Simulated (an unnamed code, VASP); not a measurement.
# IrOs (Os-Ir-Ir-Os stack, (111) layers): VASP beside the unnamed code, part 2 of 3

Aim: how closely do two programs agree when they are given the same cell, functional and k mesh? The cell is taken from a series of runs on this material, whose earlier steps may have relaxed, scaled, displaced or heated it; both programs get it as it stands.

VASP 6.6.1 and the unnamed code.

So far: The structure; the unnamed code: zone-centre phonons, PBEsol.

## 3. VASP: zone-centre phonons, PBEsol

Level of this step: PBEsol; plane waves and PAW (Os, Ir) (VASP).

The same cell, functional, mesh and smearing now go to VASP, with its own data sets.

Lines of VASP's logs that name or quote its potential files are left out.

The input, INCAR:

```
SYSTEM = IrOs
PREC = Accurate
ENCUT = 600
EDIFF = 1E-08
NELM = 120
ISMEAR = 1
SIGMA = 0.2
LREAL = .FALSE.
ALGO = Normal
GGA = PS
NBANDS = 23
LASPH = .TRUE.
LORBIT = 11
LWAVE = .FALSE.
LCHARG = .FALSE.
ISIF = 2
LDIPOL = .TRUE.
IDIPOL = 3
DIPOL = 0.5 0.5 0.238
LVHAR = .TRUE.
IBRION = 8
GGA_COMPAT = .FALSE.
NELMDL = -8
KPAR = 2
```

The input, POSCAR:

```
IrOs
1.0
    2.6703518942      0.0000028389      0.0000000000
   -1.3351784057      2.3125911580      0.0000000000
    0.0000000000      0.0000000000     37.1021539564
Os Ir
2 2
Direct
    0.0000000000      0.0000000000      0.1493942614
    0.0000000000      0.0000000000      0.3263484683
    0.3333333333      0.6666666667      0.2067188399
    0.6666666667      0.3333333333      0.2690238898
```

The input, KPOINTS:

```
Automatic mesh
0
Gamma
8 8 1
0 0 0
```

PAW data sets: Os and Ir (PBE family, release 64).

The run is started by

```
> mpirun -np 2 vasp_std
```

Output:

```text
[banner, memory and clock lines left out]
running    2 mpi-ranks, on    1 nodes
 distrk:  each k-point on    1 cores,    2 groups
 distr:  one band on    1 cores,    1 groups

 POSCAR found type information on POSCAR OsIr
 POSCAR found :  2 types and       4 ions
|                                                                             |
|               ----> ADVICE to this user running VASP <----                  |
|                                                                             |
|     You enforced a specific xc type in the INCAR file but a different       |
|     [... a line on the potential file left out ...]
|     I HOPE YOU KNOW WHAT YOU ARE DOING!                                     |
|                                                                             |

 LDA part: xc-table for (Slater+PW92), standard interpolation
 POSCAR, INCAR and KPOINTS ok, starting setup
 FFT: planning ... GRIDC
 FFT: planning ... GRID_SOFT
 FFT: planning ... GRID
 WAVECAR not read
 entering main loop
       N       E                     dE             d eps       ncg     rms          rms(c)
DAV:   1     0.307534438157E+03    0.30753E+03   -0.13782E+04   460   0.132E+03
DAV:   2    -0.113496107590E+02   -0.31888E+03   -0.29864E+03   560   0.356E+02
DAV:   3    -0.425328118246E+02   -0.31183E+02   -0.29312E+02   617   0.104E+02
DAV:   4    -0.440333446145E+02   -0.15005E+01   -0.14156E+01   598   0.248E+01
DAV:   5    -0.441131209306E+02   -0.79776E-01   -0.78788E-01   692   0.469E+00
DAV:   6    -0.441153340065E+02   -0.22131E-02   -0.22122E-02   655   0.650E-01
DAV:   7    -0.441154419872E+02   -0.10798E-03   -0.10796E-03   654   0.993E-02
DAV:   8    -0.441154444956E+02   -0.25084E-05   -0.25083E-05   685   0.164E-02    0.320E+01
DAV:   9    -0.427891510817E+02    0.13263E+01   -0.92221E+00   683   0.297E+01    0.200E+01
DAV:  10    -0.685775595914E+02   -0.25788E+02   -0.10042E+02   835   0.103E+02    0.354E+01
DAV:  11    -0.423188297650E+02    0.26259E+02   -0.31933E+01   763   0.541E+01    0.121E+01
DAV:  12    -0.412216607754E+02    0.10972E+01   -0.83789E+00   685   0.234E+01    0.189E+00
DAV:  13    -0.412638882240E+02   -0.42227E-01   -0.56535E-01   527   0.630E+00    0.202E+00
DAV:  14    -0.412579113670E+02    0.59769E-02   -0.19398E-02   692   0.923E-01    0.171E+00
[...]
DAV:  30    -0.412513329527E+02   -0.26356E-06   -0.42952E-09   301   0.357E-04    0.228E-04
DAV:  31    -0.412513330816E+02   -0.12897E-06   -0.70584E-10   258   0.219E-04    0.370E-04
DAV:  32    -0.412513332219E+02   -0.14031E-06   -0.20933E-09   279   0.280E-04    0.323E-05
DAV:  33    -0.412513332804E+02   -0.58405E-07   -0.46671E-10   244   0.116E-04    0.728E-05
DAV:  34    -0.412513332955E+02   -0.15107E-07    0.19781E-10   230   0.738E-05    0.527E-05
DAV:  35    -0.412513333345E+02   -0.39008E-07   -0.51024E-11   244   0.686E-05    0.190E-05
DAV:  36    -0.412513333463E+02   -0.11854E-07    0.20359E-10   230   0.438E-05    0.690E-06
DAV:  37    -0.412513333494E+02   -0.30618E-08    0.31490E-10   230   0.301E-05
   1 F= -.41251333E+02 E0= -.41252966E+02  d E =0.489845E-02
 Linear response reoptimize wavefunctions to high precision
DAV:   1    -0.412513333518E+02   -0.24424E-08    0.32995E-10   230   0.200E-05
DAV:   2    -0.412513333518E+02   -0.10914E-10    0.33470E-10   230   0.987E-06
 Linear response DOF=           4
 Linear response progress:
  Degree of freedom:   1/  4
       N       E                     dE             d eps       ncg     rms          rms(c)
RMM:   1    -0.191151270984E+00   -0.19115E+00   -0.11051E-01  2431   0.218E+00
RMM:   2    -0.188440024529E+00    0.27112E-02   -0.18143E-03  2014   0.427E-01    0.145E-01
RMM:   3    -0.187192488709E+00    0.12475E-02   -0.75171E-04  2366   0.145E-01    0.927E-02
RMM:   4    -0.197054514896E+00   -0.98620E-02   -0.28189E-03  2856   0.197E-01    0.861E-01
RMM:   5    -0.186310310334E+00    0.10744E-01   -0.21769E-03  2800   0.190E-01    0.175E-02
RMM:   6    -0.186302786507E+00    0.75238E-05   -0.14182E-04  2535   0.454E-02    0.301E-02
RMM:   7    -0.186287920499E+00    0.14866E-04   -0.94888E-06  2240   0.199E-02    0.728E-03
RMM:   8    -0.186279735250E+00    0.81852E-05   -0.29017E-06  2566   0.808E-03    0.108E-02
RMM:   9    -0.186274055489E+00    0.56798E-05   -0.10571E-06  2260   0.584E-03    0.931E-03
RMM:  10    -0.186267336404E+00    0.67191E-05   -0.35019E-07  2322   0.348E-03    0.149E-03
RMM:  11    -0.186265705442E+00    0.16310E-05   -0.13736E-08  2708   0.121E-03    0.405E-04
RMM:  12    -0.186264868180E+00    0.83726E-06   -0.72190E-08  2847   0.313E-04    0.269E-04
RMM:  13    -0.186264571576E+00    0.29660E-06   -0.43884E-08  2702   0.122E-04    0.836E-05
RMM:  14    -0.186264453379E+00    0.11820E-06   -0.23577E-08  2847   0.446E-05    0.176E-05
RMM:  15    -0.186264483088E+00   -0.29709E-07   -0.88680E-09  2672   0.197E-05    0.255E-05
RMM:  16    -0.186264476984E+00    0.61041E-08   -0.12249E-08  2802   0.101E-05    0.937E-06
 first order change of Fermi-energy   0.14456E-02
 force on displaced ion       1 direction 1 :  -4.765  -0.042   0.000
 Linear response progress:
  Degree of freedom:   2/  4
       N       E                     dE             d eps       ncg     rms          rms(c)
RMM:   1    -0.291147140666E+00   -0.29115E+00    0.42858E+00  1361   0.731E+00
RMM:   2    -0.624509671911E+00   -0.33336E+00   -0.16388E-01   583   0.474E+00    0.484E+00
RMM:   3    -0.110927392273E+03   -0.11030E+03   -0.31561E+01  1079   0.183E+01    0.882E+01
RMM:   4    -0.716956313769E+00    0.11021E+03   -0.23725E+01   763   0.175E+01    0.607E-01
RMM:   5    -0.330303730436E+00    0.38665E+00   -0.93562E-02   523   0.351E+00    0.183E+00
RMM:   6    -0.284436455065E+00    0.45867E-01   -0.26795E-02   608   0.113E+00    0.673E-01
RMM:   7    -0.280348600843E+00    0.40879E-02   -0.46448E-03   650   0.425E-01    0.242E-01
RMM:   8    -0.280110134195E+00    0.23847E-03   -0.76290E-04   705   0.140E-01    0.133E-01
RMM:   9    -0.280158564726E+00   -0.48431E-04   -0.26424E-04   704   0.835E-02    0.636E-02
RMM:  10    -0.280336933240E+00   -0.17837E-03   -0.95494E-05   755   0.405E-02    0.466E-02
RMM:  11    -0.280384082735E+00   -0.47149E-04   -0.10763E-05   661   0.204E-02    0.568E-03
RMM:  12    -0.280436221162E+00   -0.52138E-04   -0.32232E-06   717   0.825E-03    0.126E-02
RMM:  13    -0.280474554305E+00   -0.38333E-04   -0.91310E-07   751   0.454E-03    0.532E-03
RMM:  14    -0.280506673019E+00   -0.32119E-04   -0.18452E-06   765   0.242E-03    0.242E-03
[...]
RMM:  20    -0.280563672836E+00    0.78290E-06    0.13706E-08   748   0.118E-04    0.108E-04
RMM:  21    -0.280562963579E+00    0.70926E-06    0.42001E-10   777   0.104E-04    0.117E-04
RMM:  22    -0.280562271881E+00    0.69170E-06    0.42105E-10   764   0.562E-05    0.485E-05
RMM:  23    -0.280562003079E+00    0.26880E-06    0.30605E-08   752   0.196E-05    0.477E-05
RMM:  24    -0.280561665063E+00    0.33802E-06    0.12707E-08   763   0.184E-05    0.140E-05
RMM:  25    -0.280561546319E+00    0.11874E-06    0.22498E-08   766   0.756E-06    0.441E-06
RMM:  26    -0.280561505330E+00    0.40990E-07    0.82653E-10   666   0.329E-06    0.908E-07
RMM:  27    -0.280561495719E+00    0.96110E-08   -0.35031E-10   485   0.191E-06    0.682E-07
 first order change of Fermi-energy   0.16796E+00
 force on displaced ion       1 direction 3 :  -0.000   0.000 -16.078
 Linear response progress:
  Degree of freedom:   3/  4
       N       E                     dE             d eps       ncg     rms          rms(c)
RMM:   1    -0.171810335027E+00   -0.17181E+00   -0.14907E-01  2757   0.254E+00
RMM:   2    -0.167681475119E+00    0.41289E-02   -0.62332E-03  2230   0.674E-01    0.138E-01
RMM:   3    -0.166987053086E+00    0.69442E-03   -0.69712E-04  2387   0.161E-01    0.917E-02
RMM:   4    -0.175670863756E+00   -0.86838E-02   -0.21438E-03  2810   0.188E-01    0.802E-01
RMM:   5    -0.166510161881E+00    0.91607E-02   -0.20292E-03  2791   0.192E-01    0.234E-02
RMM:   6    -0.166488938010E+00    0.21224E-04   -0.12955E-04  2562   0.489E-02    0.273E-02
RMM:   7    -0.166467094016E+00    0.21844E-04   -0.10509E-05  2346   0.192E-02    0.931E-03
RMM:   8    -0.166433038156E+00    0.34056E-04   -0.23730E-06  2509   0.115E-02    0.148E-02
RMM:   9    -0.166422591060E+00    0.10447E-04   -0.17308E-06  2316   0.887E-03    0.109E-02
RMM:  10    -0.166408846004E+00    0.13745E-04   -0.46896E-07  2376   0.537E-03    0.199E-03
RMM:  11    -0.166407165207E+00    0.16808E-05    0.52593E-07  2740   0.157E-03    0.292E-04
RMM:  12    -0.166406993646E+00    0.17156E-06   -0.21742E-07  2798   0.414E-04    0.200E-04
RMM:  13    -0.166406749935E+00    0.24371E-06   -0.62716E-09  2791   0.139E-04    0.641E-05
RMM:  14    -0.166406724247E+00    0.25688E-07   -0.36046E-09  2732   0.616E-05    0.165E-05
RMM:  15    -0.166406730188E+00   -0.59409E-08   -0.16126E-08  2883   0.208E-05    0.140E-05
 first order change of Fermi-energy  -0.12634E-02
 force on displaced ion       3 direction 1 :  -6.608  -0.048  -0.002
 Linear response progress:
  Degree of freedom:   4/  4
       N       E                     dE             d eps       ncg     rms          rms(c)
RMM:   1    -0.392413700438E+00   -0.39241E+00    0.32217E+00  1356   0.778E+00
RMM:   2    -0.630606876856E+00   -0.23819E+00    0.44978E-01   571   0.496E+00    0.524E+00
RMM:   3    -0.140702125500E+03   -0.14007E+03   -0.40186E+01  1085   0.206E+01    0.995E+01
RMM:   4    -0.102297187241E+01    0.13968E+03   -0.30628E+01  1018   0.194E+01    0.184E+00
RMM:   5    -0.287980620808E+00    0.73499E+00   -0.14021E-01   537   0.426E+00    0.167E+00
RMM:   6    -0.252788257280E+00    0.35192E-01   -0.43212E-02   651   0.137E+00    0.377E-01
RMM:   7    -0.253808407092E+00   -0.10201E-02   -0.50721E-03   667   0.425E-01    0.491E-01
RMM:   8    -0.254121256903E+00   -0.31285E-03   -0.82391E-04   692   0.147E-01    0.486E-01
RMM:   9    -0.253994441010E+00    0.12682E-03   -0.30654E-04   665   0.112E-01    0.380E-01
RMM:  10    -0.253347751215E+00    0.64669E-03   -0.58470E-04   773   0.105E-01    0.515E-02
RMM:  11    -0.253325536593E+00    0.22215E-04   -0.35450E-05   683   0.428E-02    0.456E-02
RMM:  12    -0.253286010722E+00    0.39526E-04   -0.56615E-06   756   0.190E-02    0.359E-02
RMM:  13    -0.253261116386E+00    0.24894E-04   -0.42721E-06   765   0.925E-03    0.161E-02
RMM:  14    -0.253261713559E+00   -0.59717E-06   -0.22111E-06   765   0.544E-03    0.332E-03
[...]
RMM:  21    -0.253315731098E+00    0.99903E-06   -0.19224E-07   769   0.149E-04    0.159E-04
RMM:  22    -0.253315150300E+00    0.58080E-06   -0.86976E-08   751   0.601E-05    0.987E-05
RMM:  23    -0.253314722964E+00    0.42734E-06   -0.86642E-09   754   0.432E-05    0.506E-05
RMM:  24    -0.253314399433E+00    0.32353E-06   -0.12358E-08   749   0.241E-05    0.342E-05
RMM:  25    -0.253314274412E+00    0.12502E-06   -0.47754E-09   770   0.983E-06    0.136E-05
RMM:  26    -0.253314218157E+00    0.56255E-07   -0.89086E-09   741   0.456E-06    0.558E-06
RMM:  27    -0.253314161430E+00    0.56727E-07   -0.26875E-09   679   0.453E-06    0.646E-07
RMM:  28    -0.253314156909E+00    0.45211E-08   -0.20094E-09   377   0.131E-06    0.534E-07
 first order change of Fermi-energy   0.59688E+00
 force on displaced ion       3 direction 3 :   0.000  -0.000 -17.465
 Linear response finished
```

## Going back: the dipole correction in a response run

The input of VASP's phonon run in step 3 combines linear response (IBRION = 8) with the dipole correction (LDIPOL). VASP doesn't warn of that, but in this version the combination can spoil the modes that move atoms along the normal. The modes show it: a free slab can be moved in any direction at no cost, so three of them must be zero, yet only two lie within 10 cm⁻¹ of zero.

The rerun leaves the dipole correction out. Changes to INCAR:

```diff
-LDIPOL = .TRUE.
-IDIPOL = 3
-DIPOL = 0.5 0.5 0.238
-LVHAR = .TRUE.
-KPAR = 2
+KPAR = 4
```

KPAR shares the k points among the ranks. The runs side by side:

| run | LDIPOL |
| --- | --- |
| first run | on |
| rerun | off |
| finite displacements | on |

The modes in cm⁻¹, with imaginary ones negative and each column sorted, so that a row need not be the same vibration throughout:

| no. | first run | rerun | finite displacements |
| --- | --- | --- | --- |
| 1 | -27.2 | -0.1 | 0.0 |
| 2 | -0.1 | -0.1 | 0.0 |
| 3 | -0.1 | 0.0 | 0.0 |
| 4 | 56.2 | 56.2 | 56.2 |
| 5 | 56.2 | 56.2 | 56.2 |
| 6 | 102.0 | 102.3 | 102.3 |
| 7 | 114.9 | 114.9 | 114.8 |
| 8 | 114.9 | 114.9 | 114.8 |
| 9 | 126.3 | 126.3 | 123.6 |
| 10 | 126.3 | 126.3 | 123.6 |
| 11 | 197.3 | 196.9 | 196.9 |
| 12 | 216.3 | 216.3 | 216.4 |

Finite displacements (IBRION = 6) are an independent check, and do work with the dipole correction. Row by row, the rerun and that check differ by at most 2.7 cm⁻¹. The first run was on 2 MPI ranks of Intel Xeon Platinum 8488C (Sapphire Rapids), shared host. The new runs used another build of VASP 6.6.1, on 4 MPI ranks of AMD EPYC (Zen 4) in a virtual machine, shared host.

Row by row, the first run and the rerun differ most at no. 1 (-27.2 against -0.1 cm⁻¹). These values supersede the first ones. Other numbers and conclusions above still rest on the first settings, and may be off too.

[end of part 2 of 3]

[Lines on the potential files, build, host, timing and source positions are cut from VASP's logs without a mark.]

[Logs are printed without paths, hosts, clocks, repeated set-up lines and the standing remarks that a program may print on its own settings, such as how far it seeks lower states.]

[Hosts, paths, dates, database ids (printed as entryN), source tags and the programs' standing remarks are cut or masked in the printed files.]

[VASP runs that did not converge can be left out without a line of their own.]
